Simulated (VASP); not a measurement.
# Ba5Na4Al2O10 in VASP: notebook

Ba5Na4Al2O10 is run at these levels: PBE; tasks: single point.

All numbers are computed with VASP 6.6.1; they aren't measurements. Logs are shortened: lines on timing, memory, paths and dates and some standing lists are left out, and cuts for length are marked.

**1. The cell of the first run**

The cell holds a disordered packing, 21 atoms: a = 6.933 Å, b = 7.215 Å, c = 6.739 Å, α = 90.92°, β = 88.87°, γ = 91.24°.

**2. Single point, PBE**

INCAR reads:

```
SYSTEM = Ba5Na4Al2O10
PREC = Accurate
ENCUT = 970
EDIFF = 1E-6
ISMEAR = -1
SIGMA = 0.05
LREAL = Auto
LASPH = .True.
NELM = 120
ALGO = Normal
ISIF = 2
LWAVE = .False.
LCHARG = .False.
GGA = PE
ISYM = 0
NBANDS = 92
GGA_COMPAT = .False.
```

KPOINTS reads:

```
Automatic mesh
0
Gamma
  1 1 1
  0 0 0
```

POSCAR reads:

```
Ba5Na4Al2O10
1.0
    6.9327090000     -0.0765500000      0.0671430000
   -0.0765500000      7.2143380000     -0.0554530000
    0.0671430000     -0.0554530000      6.7389310000
Ba O Al Na
5 10 2 4
Direct
    0.7224290168      0.8928891801      0.2606603825
    0.4252681081      0.6299225365      0.8968102386
    0.9350411667      0.6623406552      0.8336962209
    0.4556669324      0.0968807524      0.6819322654
    0.9509299597      0.1475852283      0.6962298254
    0.2037040724      0.0696061133      0.4042609377
    0.6883162460      0.3909122225      0.8627719497
    0.0639717932      0.4454282588      0.5371030027
    0.4378837535      0.5420313886      0.3074611445
    0.2350534237      0.7762759716      0.6447424138
    0.6846806993      0.8092031228      0.6523457837
    0.7185012376      0.2101709040      0.3883589665
    0.4245837247      0.9720099740      0.0407481608
    0.1004119182      0.7034123867      0.1995235401
    1.0109782436      0.0284491262      0.0376035127
    0.1968294962      0.9479222486      0.1681460175
    0.2122004028      0.6218992557      0.4223485012
    0.7249371019      0.4242014533      0.1798050449
    0.0139769882      0.2758828085      0.2712186951
    0.4152989338      0.2509139259      0.2461135918
    0.6913931785      0.4923286966      0.5536846855
```

Potentials or basis: VASP PAW PBE potentials, release 64 (Ba_sv, O, Al, Na_sv).

Run with:

```console
$ cat potpaw_PBE.64/Ba_sv/POTCAR potpaw_PBE.64/O/POTCAR potpaw_PBE.64/Al/POTCAR potpaw_PBE.64/Na_sv/POTCAR > POTCAR
$ mpirun -np 1 vasp_gam > vasp.out
```

OUTCAR:

```text
SYSTEM = Ba5Na4Al2O10
   PREC = Accurate
   ENCUT = 970
   EDIFF = 1E-6
   ISMEAR = -1
   LREAL = Auto
   LASPH = .True.
   NELM = 120
   ISIF = 2
   GGA = PE
   ISYM = 0

 ion  position               nearest neighbor table
   1  0.722  0.893  0.261-  12 2.43  13 2.64  15 2.66  11 2.72  14 3.00   9 3.19  16 3.35   3 3.61
                             4 3.66   2 3.71  16 3.74   5 3.79   5 4.50   3 4.52   4 4.62
   2  0.425  0.630  0.897-  10 2.44   7 2.54  13 2.64  11 2.73   9 2.85  14 3.06  21 3.09  18 3.25
                            16 3.32   3 3.45  17 3.55   3 3.55   4 3.69   1 3.71  17 3.81   4 4.10
   3  0.935  0.662  0.834-  11 2.42  10 2.55   7 2.58   8 2.67  14 2.75  21 2.81  15 3.00  18 3.23
                            17 3.35   2 3.45  16 3.53   2 3.55   1 3.61   5 3.63   5 3.82   1 4.52
   4  0.456  0.097  0.682-   6 2.59  13 2.60  11 2.64  10 2.76  12 2.78   7 2.90  20 3.18   5 3.45
                             5 3.53   1 3.66   2 3.69  16 3.86  16 4.05   2 4.10   1 4.62
   5  0.951  0.148  0.696-  15 2.51   8 2.52   6 2.67  12 2.70   7 2.77  11 3.04  19 3.04  21 3.27
                             4 3.45   4 3.53   3 3.63   1 3.79   3 3.82  16 3.95   1 4.50
   6  0.204  0.070  0.404-  16 1.81   4 2.59   5 2.67
   7  0.688  0.391  0.863-   2 2.54   3 2.58   5 2.77   4 2.90
   8  0.064  0.445  0.537-  17 1.79   5 2.52   3 2.67
   9  0.438  0.542  0.307-  17 1.83   2 2.85   1 3.19
  10  0.235  0.776  0.645-  17 1.86   2 2.44   3 2.55   4 2.76
  11  0.685  0.809  0.652-   3 2.42   4 2.64   1 2.72   2 2.73   5 3.04
  12  0.719  0.210  0.388-   1 2.43   5 2.70   4 2.78
  13  0.425  0.972  0.041-  16 1.79   4 2.60   2 2.64   1 2.64
  14  0.100  0.703  0.200-  17 1.82  16 1.89   3 2.75   1 3.00   2 3.06
  15  0.011  0.028  0.038-  16 1.69   5 2.51   1 2.66   3 3.00
  16  0.197  0.948  0.168-  15 1.69  13 1.79   6 1.81  14 1.89  17 2.94   2 3.32   1 3.35   3 3.53
                             1 3.74   4 3.86   5 3.95   4 4.05
  17  0.212  0.622  0.422-   8 1.79  14 1.82   9 1.83  10 1.86  16 2.94   3 3.35   2 3.55   2 3.81

  18  0.725  0.424  0.180-   3 3.23   2 3.25
  19  0.014  0.276  0.271-   5 3.04
  20  0.415  0.251  0.246-   4 3.18
  21  0.691  0.492  0.554-   3 2.81   2 3.09   5 3.27

IMPORTANT INFORMATION: All symmetrisations will be switched off!
NOSYMM: (Re-)initialisation of all symmetry stuff for point group C_1.

----------------------------------------------------------------------------------------

                                     Primitive cell

  volume of cell :     336.9542

  direct lattice vectors                    reciprocal lattice vectors
     6.932709000 -0.076550000  0.067143000     0.144274342  0.001519915 -0.001424963
    -0.076550000  7.214338000 -0.055453000     0.001519915  0.138637637  0.001125671
     0.067143000 -0.055453000  6.738931000    -0.001424963  0.001125671  0.148414949

  length of vectors
     6.933456725  7.214957222  6.739493619     0.144289384  0.138650538  0.148426058

  position of ions in fractional coordinates (direct lattice)
     0.722429017  0.892889180  0.260660382
     0.425268108  0.629922536  0.896810239
     0.935041167  0.662340655  0.833696221
     0.455666932  0.096880752  0.681932265
     0.950929960  0.147585228  0.696229825
     0.203704072  0.069606113  0.404260938
[... 13 lines left out ...]
     0.415298934  0.250913926  0.246113592
     0.691393179  0.492328697  0.553684686

  ion indices of the primitive-cell ions
   primitive index   ion index
                 1           1
                 2           2
                 3           3
                 4           4
                 5           5
                 6           6
[... 13 lines left out ...]
                20          20
                21          21

----------------------------------------------------------------------------------------

 KPOINTS: Automatic mesh

Automatic generation of k-mesh.
 Grid dimensions read from file:
 generate k-points for:    1    1    1

 Generating k-lattice:

  Cartesian coordinates                     Fractional coordinates (reciprocal lattice)
     0.144274342  0.001519915 -0.001424963     1.000000000 -0.000000000  0.000000000
     0.001519915  0.138637637  0.001125671     0.000000000  1.000000000  0.000000000
    -0.001424963  0.001125671  0.148414949     0.000000000  0.000000000  1.000000000

  Length of vectors
     0.144289384  0.138650538  0.148426058

  Shift w.r.t. Gamma in fractional coordinates (k-lattice)
     0.000000000  0.000000000  0.000000000

 Subroutine IBZKPT returns following result:
 ===========================================

 Found      1 irreducible k-points:

 Following reciprocal coordinates:
            Coordinates               Weight
  0.000000  0.000000  0.000000      1.000000
   k-points           NKPTS =      1   k-points in BZ     NKDIM =      1   number of bands    NBANDS=     92
   number of dos      NEDOS =    301   number of ions     NIONS =     21
   total plane-waves  NPLWV = 392000
   dimension x,y,z NGX =    70 NGY =   80 NGZ =   70
   dimension x,y,z NGXF=   140 NGYF=  160 NGZF=  140
   ions per type =               5  10   2   4
   NGX,Y,Z   is equivalent  to a cutoff of  16.78, 18.43, 17.27 a.u.
   NGXF,Y,Z  is equivalent  to a cutoff of  33.57, 36.87, 34.53 a.u.
 SYSTEM =  Ba5Na4Al2O10
   PREC   = accura    normal or accurate (medium, high low for compatibility)
   ISTART =      0    job   : 0-new  1-cont  2-samecut
   ICHARG =      2    charge: 1-file 2-atom 10-const
   ISPIN  =      1    spin polarized calculation?
   LNONCOLLINEAR =      F non collinear calculations
   LSORBIT =      F    spin-orbit coupling
   LASPH  =      T    aspherical Exc in radial PAW
   ENCUT  =  970.0 eV  71.29 Ry    8.44 a.u.  17.61 18.32 17.11*2*pi/ulx,y,z
   NELM   =    120;   NELMIN=  2; NELMDL= -5     # of ELM steps
   EDIFF  = 0.1E-05   stopping-criterion for ELM
   LREAL  =      T    real-space projection
   EDIFFG = 0.1E-04   stopping-criterion for IOM
   NSW    =      0    number of steps for IOM
   IBRION =     -1    ionic relax: 0-MD 1-quasi-New 2-CG
   NFREE  =      0    steps in history (QN), initial steepest desc. (CG)
   ISIF   =      2    stress and relaxation
   ISYM   =      0    0-nonsym 1-usesym 2-fastsym
   POTIM  = 0.5000    time-step for ionic-motion
   TEBEG  =    0.0;   TEEND  =   0.0 temperature during run
   PSTRESS=    0.0 pullay stress
   NELECT =     152.0000    total number of electrons
   NUPDOWN=      -1.0000    fix difference up-down
   EMIN   =  10.00;   EMAX   =-10.00  energy-range for DOS
   EFERMI =   0.00;   METHOD = LEGACY
   ISMEAR =    -1;   SIGMA  =   0.05  broadening in eV -4-tet -1-fermi 0-gaus
   EFERMI_NEDOS =   21; number of points for ismear=-14 and -15
   IALGO  =     38    algorithm
   IMIX   =      4    mixing-type and parameters
     AMIX     =   0.40;   BMIX     =  1.00
     AMIX_MAG =   1.60;   BMIX_MAG =  1.00
  volume/ion in A,a.u.               =      16.05       108.28
  Fermi-wavevector in a.u.,A,eV,Ry     =   1.255545  2.372637 21.448142  1.576394
  Thomas-Fermi vector in A             =   2.389297
   LORBIT       =      0    0 simple, 1 ext, 2 COOP (PROOUT), +10 PAW based schemes
   GGA     = PE    functional components
   LHFCALC =     F    Hartree Fock is set to
   AEXX    =    0.0000 exact exchange contribution
   IVDW    =     0    specifies the selected vdW correction
   LEPSILON=     F    determine dielectric tensor
   LRPA    =     F    only Hartree local field effects (RPA)
 non-spin polarized calculation
  energy-cutoff  :      970.00
  volume of cell :      336.95
 maximum number of plane-waves:     11565
 NGX is ok and might be reduce to    70
   NGX = 35   NGY = 37   NGZ = 35

 number of electron     151.9999995 magnetization

 Free energy of the ion-electron system (eV)
  ---------------------------------------------------
  ext. energy  EPLUGINS =         0.00000000
  ---------------------------------------------------
  free energy    TOTEN  =      -115.55606549 eV

  energy without entropy =     -115.55606549  energy(sigma->0) =     -115.55606549

 E-fermi :   3.5756     XC(G=0):  -9.6460

 val. band max:        2.5087177644   @ k =   0.0000   0.0000   0.0000
 cond. band min:       4.6433440092   @ k =   0.0000   0.0000   0.0000
 fundamental gap:      2.1346262447
 Fermi energy:         3.5755864278

 k-point     1 :       0.0000    0.0000    0.0000
  band No.  band energies     occupation
      1     -48.7783      2.00000
      2     -48.0093      2.00000
      3     -47.9973      2.00000
      4     -47.7688      2.00000
      5     -23.4810      2.00000
      6     -23.3187      2.00000
[... 80 lines left out ...]
     87       8.1498      0.00000
     88       8.4436      0.00000
 [bands above 88 left out]

------------------------ aborting loop because EDIFF is reached ----------------------------------------

  FORCE on cell =-STRESS in cart. coord.  units (eV):
  Direction    XX          YY          ZZ          XY          YZ          ZX
  --------------------------------------------------------------------------------------
  -------------------------------------------------------------------------------------
  Total       19.7599886     17.3445364     13.5862501     -3.4786395     -3.1101841      5.2232187
  in kB       93.9563956     82.4712074     64.6010035    -16.5405169    -14.7885553     24.8357837
  external PRESSURE =      80.3428688 kB  Pullay stress =       0.0000000 kB

 VOLUME and BASIS-vectors are now :
 -----------------------------------------------------------------------------
  energy-cutoff  :      970.00
  volume of cell :      336.95
      direct lattice vectors                 reciprocal lattice vectors
     6.932709000 -0.076550000  0.067143000     0.144274342  0.001519915 -0.001424963
    -0.076550000  7.214338000 -0.055453000     0.001519915  0.138637637  0.001125671
     0.067143000 -0.055453000  6.738931000    -0.001424963  0.001125671  0.148414949

 POSITION                                       TOTAL-FORCE (eV/Angst)
 -----------------------------------------------------------------------------------
      4.95754      6.37185      1.75556        -0.085058      0.154894      0.375004
      2.96025      4.46219      6.03717        -0.348319      0.417397     -0.015633
      6.48764      4.66054      5.64427         0.988308      0.885053      0.004770
      3.19738      0.62623      4.62072        -0.099791     -0.581702      0.003993
      6.62797      0.95333      4.74751        -0.056798     -0.611501     -0.161557
      1.43404      0.46415      2.73410         0.133194     -0.281645     -1.165326
[... 13 lines left out ...]
      2.87646      1.76474      1.67251         0.419027     -0.217311     -0.133195
      4.79272      3.46820      3.75036        -0.419854     -0.034936     -0.764242
 -----------------------------------------------------------------------------------
    total drift:                                0.052611     -0.068479      0.026746

  FREE ENERGIE OF THE ION-ELECTRON SYSTEM (eV)
  ---------------------------------------------------
  free  energy   TOTEN  =      -115.5560654910 eV

  energy  without entropy=     -115.5560654886  energy(sigma->0) =     -115.55606549
```

Wall time 2.8 min (1 thread of Intel Xeon Platinum 8259CL at 2.50GHz (Skylake/Cascade Lake), shared host); peak memory 0.77 GiB.

Results:

```
Free energy   : -115.5561 eV
Pressure      : 8.0 GPa
Largest force : 1.617 eV/Å
```

Forces on the atoms (eV/Å):
```
Ba  -0.085  0.155  0.375
Ba  -0.348  0.417 -0.016
Ba   0.988  0.885  0.005
Ba  -0.100 -0.582  0.004
Ba  -0.057 -0.612 -0.162
O    0.133 -0.282 -1.165
O    0.083 -0.375 -0.065
O    0.198  0.882 -0.098
O   -0.242  0.686  0.434
O   -0.369 -0.982 -1.092
O    0.107  0.315  0.040
O   -0.571 -0.641  0.776
O   -0.348 -0.214  0.758
O    0.117  0.356  0.428
O   -1.002  0.883 -0.697
Al   0.534 -0.879  1.248
Al   1.032  0.154  0.788
Na  -0.363  0.317 -0.412
Na   0.293 -0.233 -0.251
Na   0.419 -0.217 -0.133
Na  -0.420 -0.035 -0.764
```

Caveat: the k points lie up to 0.93 Å⁻¹ apart; the atoms stand as in a frame of molecular dynamics; spin-orbit coupling is left out, which moves the levels of the heavy elements.

(Continued in part 2 of 2.)

Follow-up:

A setting needs another look in the VASP run above. LREAL = Auto evaluates the projectors on a real-space grid. That approximation is meant to save time in large cells, and LREAL = .FALSE. avoids its error.

The run was repeated with this line in the INCAR, and nothing else changed:

```
LREAL = .FALSE.
```

|  | first run | second run |
| --- | --- | --- |
| energy per atom, σ → 0 (eV) | -5.5027 | -5.5020 |
| pressure (GPa) | 8.03 | 8.15 |
| largest force on an atom, counting any that are held fixed (eV/Å) | 1.617 | 1.622 |

Here the values hardly move, which could only be known by checking.

Both runs used VASP 6.6.1, the later one in a build with local bug fixes that don't change this comparison. The second took 137 s on one core of an Intel Xeon Platinum 8259CL, on a shared host.
